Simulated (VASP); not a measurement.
# GaAs (F-43m) in VASP: G0W0 quasiparticle levels with PBE

Aim: the G0W0 quasiparticle levels of GaAs with PBE.

All numbers are computed with VASP 6.6.1; they aren't measurements. Logs are shortened: lines on timing, memory, paths and dates and some standing lists are left out, and cuts for length are marked.

## Step 1: The cell of the first run

It takes space group F-43m (No. 216, cubic). The conventional cell has a = 5.666 Å, b = 5.666 Å, c = 5.666 Å, α = 90.00°, β = 90.00°, γ = 90.00°. Ga (site symmetry -43m) has 4 As at 2.45 Å within 3.2 Å. As (site symmetry -43m) has 4 Ga at 2.45 Å within 3.2 Å.

## Step 2: G0W0 quasiparticle levels, PBE

File POSCAR:

```
GaAs
1.0
    0.0000000000      2.8330850794      2.8330850794
    2.8330850794      0.0000000000      2.8330850794
    2.8330850794      2.8330850794      0.0000000000
Ga As
1 1
Direct
    0.0000000000      0.0000000000      0.0000000000
    0.2500000000      0.2500000000      0.2500000000
```

File INCAR.step1:

```
SYSTEM = GaAs
  PREC = Accurate
  ENCUT = 500
  EDIFF = 1E-8
  ISMEAR = 0
  SIGMA = 0.01
  LREAL = .False.
  LASPH = .True.
  NELM = 100
  ALGO = Normal
  LWAVE = .True.
  LCHARG = .False.
  GGA = PE
```

File INCAR.step2:

```
SYSTEM = GaAs
  PREC = Accurate
  ENCUT = 500
  EDIFF = 1E-8
  ISMEAR = 0
  SIGMA = 0.01
  LREAL = .False.
  LASPH = .True.
  NELM = 1
  ALGO = Exact
  LWAVE = .True.
  LCHARG = .False.
  GGA = PE
  NBANDS = 144
  LOPTICS = .True.
  ISTART = 1
```

File INCAR.step3:

```
SYSTEM = GaAs
  PREC = Accurate
  ENCUT = 500
  EDIFF = 1E-8
  ISMEAR = 0
  SIGMA = 0.01
  LREAL = .False.
  LASPH = .True.
  ALGO = EVGW0
  LWAVE = .False.
  LCHARG = .False.
  GGA = PE
  NELMGW = 1
  NBANDS = 144
  ENCUTGW = 120.0
  NOMEGA = 96
  PRECFOCK = Fast
  ISTART = 1
  NBANDSGW = 17
  OMEGAMAX = 30
```

File KPOINTS:

```
Automatic mesh
0
Gamma
  4 4 4
  0 0 0
```

Potentials or basis: VASP PAW PBE potentials, release 64 (Ga_d_GW, As_GW).

Started as:

```bash
> cat potpaw_PBE.64/Ga_d_GW/POTCAR potpaw_PBE.64/As_GW/POTCAR > POTCAR
> cp INCAR.step1 INCAR
> mpirun -np 1 vasp_std > vasp.out
> cp INCAR.step2 INCAR
> mpirun -np 1 vasp_std > vasp.out
> cp INCAR.step3 INCAR
> mpirun -np 1 vasp_std > vasp.out
```

OUTCAR:

```text
SYSTEM = GaAs
   PREC = Accurate
   ENCUT = 500
   EDIFF = 1E-8
   ISMEAR = 0
   LREAL = .False.
   LASPH = .True.
   GGA = PE
   NELMGW = 1
   ENCUTGW = 120.0
   PRECFOCK = Fast
   ISTART = 1

 ion  position               nearest neighbor table
   1  0.000  0.000  0.000-   2 2.45   2 2.45   2 2.45   2 2.45
   2  0.250  0.250  0.250-   1 2.45   1 2.45   1 2.45   1 2.45

  LATTYP: Found a face centered cubic cell.
 ALAT       =     5.6661701588

  Lattice vectors:

 A1 = (   0.0000000000,   2.8330850794,   2.8330850794)
 A2 = (   2.8330850794,   0.0000000000,   2.8330850794)
 A3 = (   2.8330850794,   2.8330850794,   0.0000000000)

Analysis of symmetry for initial positions (statically):
=====================================================================
 Subroutine PRICEL returns:
 Original cell was already a primitive cell.

 Routine SETGRP: Setting up the symmetry group for a
 face centered cubic supercell.

 Subroutine GETGRP returns: Found 24 space group operations
 (whereof 24 operations were pure point group operations)
 out of a pool of 48 trial point group operations.

The static configuration has the point symmetry T_d .

Analysis of symmetry for dynamics (positions and initial velocities):
=====================================================================
 Subroutine PRICEL returns:
 Original cell was already a primitive cell.

 Routine SETGRP: Setting up the symmetry group for a
 face centered cubic supercell.

 Subroutine GETGRP returns: Found 24 space group operations
 (whereof 24 operations were pure point group operations)
 out of a pool of 48 trial point group operations.

The dynamic configuration has the point symmetry T_d .

 Subroutine INISYM returns: Found 24 space group operations
 (whereof 24 operations are pure point group operations),
 and found     1 'primitive' translations

----------------------------------------------------------------------------------------

                                     Primitive cell

  volume of cell :      45.4788

  direct lattice vectors                    reciprocal lattice vectors
     0.000000000  2.833085079  2.833085079    -0.176486052  0.176486052  0.176486052
     2.833085079  0.000000000  2.833085079     0.176486052 -0.176486052  0.176486052
     2.833085079  2.833085079  0.000000000     0.176486052  0.176486052 -0.176486052

  length of vectors
     4.006587343  4.006587343  4.006587343     0.305682808  0.305682808  0.305682808

  position of ions in fractional coordinates (direct lattice)
     0.000000000  0.000000000  0.000000000
     0.250000000  0.250000000  0.250000000

  ion indices of the primitive-cell ions
   primitive index   ion index
                 1           1
                 2           2

----------------------------------------------------------------------------------------

 KPOINTS: Automatic mesh

Automatic generation of k-mesh.
 Grid dimensions read from file:
 generate k-points for:    4    4    4

 Generating k-lattice:

  Cartesian coordinates                     Fractional coordinates (reciprocal lattice)
    -0.044121513  0.044121513  0.044121513     0.250000000  0.000000000  0.000000000
     0.044121513 -0.044121513  0.044121513     0.000000000  0.250000000  0.000000000
     0.044121513  0.044121513 -0.044121513     0.000000000  0.000000000  0.250000000

  Length of vectors
     0.076420702  0.076420702  0.076420702

  Shift w.r.t. Gamma in fractional coordinates (k-lattice)
     0.000000000  0.000000000  0.000000000

 Subroutine IBZKPT returns following result:
 ===========================================

 Found      8 irreducible k-points:

 Following reciprocal coordinates:
            Coordinates               Weight
  0.000000  0.000000  0.000000      1.000000
  0.250000  0.000000  0.000000      8.000000
  0.500000  0.000000  0.000000      4.000000
  0.250000  0.250000  0.000000      6.000000
  0.500000  0.250000  0.000000     24.000000
 -0.250000  0.250000  0.000000     12.000000
  0.500000  0.500000  0.000000      3.000000
 -0.250000  0.500000  0.250000      6.000000
   k-points           NKPTS =      8   k-points in BZ     NKDIM =     64   number of bands    NBANDS=    144
   number of dos      NEDOS =    301   number of ions     NIONS =      2
   total plane-waves  NPLWV =  27000
   dimension x,y,z NGX =    30 NGY =   30 NGZ =   30
   dimension x,y,z NGXF=    60 NGYF=   60 NGZF=   60
   ions per type =               1   1
   NGX,Y,Z   is equivalent  to a cutoff of  12.45, 12.45, 12.45 a.u.
   NGXF,Y,Z  is equivalent  to a cutoff of  24.90, 24.90, 24.90 a.u.
 SYSTEM =  GaAs
   PREC   = accura    normal or accurate (medium, high low for compatibility)
   ISTART =      1    job   : 0-new  1-cont  2-samecut
   ICHARG =      0    charge: 1-file 2-atom 10-const
   ISPIN  =      1    spin polarized calculation?
   LNONCOLLINEAR =      F non collinear calculations
   LSORBIT =      F    spin-orbit coupling
   LASPH  =      T    aspherical Exc in radial PAW
   ENCUT  =  500.0 eV  36.75 Ry    6.06 a.u.   7.30  7.30  7.30*2*pi/ulx,y,z
   NELM   =     60;   NELMIN=  2; NELMDL=  0     # of ELM steps
   EDIFF  = 0.1E-07   stopping-criterion for ELM
   LREAL  =      F    real-space projection
   EDIFFG = 0.1E-06   stopping-criterion for IOM
   NSW    =      0    number of steps for IOM
   IBRION =     -1    ionic relax: 0-MD 1-quasi-New 2-CG
   NFREE  =      0    steps in history (QN), initial steepest desc. (CG)
   ISIF   =      0    stress and relaxation
   ISYM   =      3    0-nonsym 1-usesym 2-fastsym
   POTIM  = 0.5000    time-step for ionic-motion
   TEBEG  =    0.0;   TEEND  =   0.0 temperature during run
   PSTRESS=    0.0 pullay stress
   NELECT =      18.0000    total number of electrons
   NUPDOWN=      -1.0000    fix difference up-down
   EMIN   =  10.00;   EMAX   =-10.00  energy-range for DOS
   EFERMI =   0.00;   METHOD = LEGACY
   ISMEAR =     0;   SIGMA  =   0.01  broadening in eV -4-tet -1-fermi 0-gaus
   EFERMI_NEDOS =   21; number of points for ismear=-14 and -15
   IALGO  =     38    algorithm
   IMIX   =      4    mixing-type and parameters
     AMIX     =   0.40;   BMIX     =  1.00
     AMIX_MAG =   1.60;   BMIX_MAG =  1.00
  volume/ion in A,a.u.               =      22.74       153.45
  Fermi-wavevector in a.u.,A,eV,Ry     =   1.201977  2.271407 19.656990  1.444748
  Thomas-Fermi vector in A             =   2.337771
   LORBIT       =      0    0 simple, 1 ext, 2 COOP (PROOUT), +10 PAW based schemes
   GGA     = PE    functional components
   LHFCALC =     T    Hartree Fock is set to
   PRECFOCK=fast      Normal, Fast or Accurate (Low or Medium for compatibility)
   ENCUT4O =  -1.0   cutoff for four orbital integrals eV
   NKREDX  =     1    reduce k-point grid by
   NKREDY  =     1    reduce k-point grid by
   NKREDZ  =     1    reduce k-point grid by
   AEXX    =    1.0000 exact exchange contribution
   HFSCREEN=    0.0000 screening length (either q_TF or 0.3 A-1)
   HFSCREENC=   0.0000 screening length for correlation (either q_TF or 0.3 A-1)
   ENCUTFOCK=  -1.0 apply spherical cutoff to Coloumb kernel
   IVDW    =     0    specifies the selected vdW correction
   LEPSILON=     F    determine dielectric tensor
   LRPA    =     F    only Hartree local field effects (RPA)
   LRPAFORCE           =     F    calculate RPA forces
   ENCUTGW             = 120.0    cutoff for response function in eV
   ENCUTGWSOFT         =  96.0    soft cutoff for Coulomb kernel in GW response function in eV
   ENCUTLF             =  -1.0    cutoff for local field effects
   NELMGW              =     1    number of iterations in solving QP/BSE equation
   NELMHF              =     1    number of iterations in the inner HF iteration
   NKREDLFX            =     1    NKREDLFY  =   1   NKREDLFZ  =   1
 non-spin polarized calculation
 Gauss-broadening in eV      SIGMA  =   0.01
  energy-cutoff  :      500.00
  volume of cell :       45.48
 maximum number of plane-waves:      1174
 NGX is ok and might be reduce to    30
  NGX = 18; NGY = 18; NGZ = 18
   NGX = 15   NGY = 15   NGZ = 15
 maximum number of plane-waves:       144
 NGX is ok and might be reduce to    18

 QP shifts <psi_nk| G(iteration)W_0 |psi_nk>: iteration 1
 for sc-GW calculations column KS-energies equals QP-energies in previous step
 and V_xc(KS)=  KS-energies - (<T + V_ion + V_H > + <T+V_H+V_ion>^1  + <V_x>^1)

 k-point   1 :       0.0000    0.0000    0.0000
  band No.  KS-energies  QP-energies   sigma(KS)   V_xc(KS)     V^pw_x(r,r')   Z            occupation Imag(sigma)

      1     -11.0129     -13.4530     -25.3475     -21.7135     -35.0689       0.6715       2.0000       0.2638
      2     -11.0129     -13.4530     -25.3475     -21.7135     -35.0689       0.6715       2.0000       0.2638
      3     -11.0129     -13.4530     -25.3475     -21.7135     -35.0689       0.6715       2.0000       0.2638
      4     -10.9369     -13.3978     -25.4710     -21.8123     -35.1674       0.6726       2.0000       0.2334
      5     -10.9369     -13.3978     -25.4710     -21.8123     -35.1674       0.6726       2.0000       0.2334
      6      -8.8466      -9.1992     -11.6848     -11.1257     -18.0789       0.6307       2.0000       0.9755
[... 9 lines left out ...]
     16      13.8927      13.8276      -9.8763      -9.7894      -4.4837       0.7500       0.0000      -0.3347
     17      15.3359      15.1398      -7.9401      -7.6797      -2.2097       0.7530       0.0000      -0.4521

 k-point   2 :       0.2500    0.0000    0.0000
  band No.  KS-energies  QP-energies   sigma(KS)   V_xc(KS)     V^pw_x(r,r')   Z            occupation Imag(sigma)

      1     -11.0534     -13.4426     -25.0609     -21.4982     -34.7432       0.6706       2.0000       0.2792
      2     -11.0021     -13.4464     -25.3725     -21.7352     -35.0963       0.6720       2.0000       0.2623
      3     -11.0021     -13.4464     -25.3725     -21.7352     -35.0963       0.6720       2.0000       0.2623
      4     -10.9365     -13.4020     -25.4705     -21.8131     -35.1700       0.6741       2.0000       0.2335
      5     -10.9365     -13.4020     -25.4705     -21.8131     -35.1700       0.6741       2.0000       0.2335
      6      -8.1606      -8.5579     -12.0935     -11.4905     -18.2864       0.6588       2.0000       0.9327
[... 9 lines left out ...]
     16      12.8140      12.6816      -9.2154      -9.0403      -3.9638       0.7562       0.0000      -0.3066
     17      15.7054      15.6277      -8.7591      -8.6562      -2.8176       0.7551       0.0000      -0.5370

 k-point   3 :       0.5000    0.0000    0.0000
  band No.  KS-energies  QP-energies   sigma(KS)   V_xc(KS)     V^pw_x(r,r')   Z            occupation Imag(sigma)
[... 85 lines left out ...]
      1     -11.1193     -13.4629     -24.8371     -21.3303     -34.4973       0.6683       2.0000       0.2920
      2     -10.9650     -13.4321     -25.4675     -21.8165     -35.2034       0.6757       2.0000       0.2584
      3     -10.9650     -13.4321     -25.4675     -21.8165     -35.2034       0.6757       2.0000       0.2584
      4     -10.9617     -13.4056     -25.3817     -21.7377     -35.0675       0.6707       2.0000       0.2381
      5     -10.9245     -13.3944     -25.4931     -21.8384     -35.2039       0.6758       2.0000       0.2332
      6      -6.3604      -6.7212     -12.8539     -12.3267     -18.4557       0.6845       2.0000       0.7420
[... 9 lines left out ...]
     16      17.1100      16.9866     -10.0305      -9.8664      -4.0735       0.7521       0.0000      -0.6087
     17      17.1100      16.9866     -10.0305      -9.8664      -4.0735       0.7521       0.0000      -0.6087

 k-point   8 :      -0.2500    0.5000    0.2500
  band No.  KS-energies  QP-energies   sigma(KS)   V_xc(KS)     V^pw_x(r,r')   Z            occupation Imag(sigma)

      1     -11.1063     -13.4467     -24.8437     -21.3421     -34.5087       0.6684       2.0000       0.2936
      2     -10.9828     -13.4436     -25.4254     -21.7766     -35.1519       0.6744       2.0000       0.2564
      3     -10.9696     -13.4256     -25.4324     -21.7885     -35.1609       0.6740       2.0000       0.2569
      4     -10.9472     -13.4070     -25.4478     -21.7933     -35.1477       0.6731       2.0000       0.2358
      5     -10.9327     -13.3950     -25.4700     -21.8166     -35.1745       0.6740       2.0000       0.2335
      6      -6.3037      -6.6691     -12.9709     -12.4411     -18.5787       0.6897       2.0000       0.7322
[... 9 lines left out ...]
     16      17.0678      17.0269      -9.5243      -9.4699      -3.3931       0.7518       0.0000      -0.6721
     17      17.4175      17.4571      -9.9263      -9.9797      -3.5746       0.7424       0.0000      -0.6796
```

Run time: 2.2 min. Hardware: 1 thread of Intel Xeon 6975P-C (Granite Rapids), shared host; peak memory 0.44 GiB.

What came out:

- Quasiparticle gap: 1.35 eV
- Least direct quasiparticle gap: 1.35 eV
- Band gap of the starting levels on the mesh: 0.45 eV
- Least direct gap of the starting levels on the mesh: 0.45 eV

Caveat: the k points lie up to 0.48 Å⁻¹ apart; screening cutoff and mesh are small and nothing is extrapolated, so the quasiparticle values aren't converged.

Checking the settings:

There is a warning in the output of the VASP run above:

```
Automatic setting of frequency mesh for GW failed. Frequency mesh
properly not suitable for determining QP energies. Consider
increasing number of kpoints.
```

The frequency grid, with NOMEGA = 96 and OMEGAMAX = 30, is too coarse for a Kohn–Sham gap of 0.45 eV. The warning speaks of k-points, but it appears when OMEGAMAX/NOMEGA is more than about half the Kohn–Sham gap, and a denser frequency grid ends it on the same k mesh.

So the calculation was run again with this line in the INCAR, all else as before:

```
NOMEGA = 192
```

The warning no longer appears. A third run, with NOMEGA = 288, tests whether that is enough.

|  | first run | second run | third run |
| --- | --- | --- | --- |
| quasiparticle gap (eV) | 1.35 | 1.32 | 1.31 |

Here the coarse grid did little harm: the three gaps lie within 0.04 eV. That could only be known by checking. The k mesh, the bands and the response cutoff are unchanged, so this says nothing about their convergence.

All runs used VASP 6.6.1, the later ones in a build with local bug fixes that don't change this comparison. The second took 193 s on one core of an Intel Xeon Platinum 8375C, on a shared host.
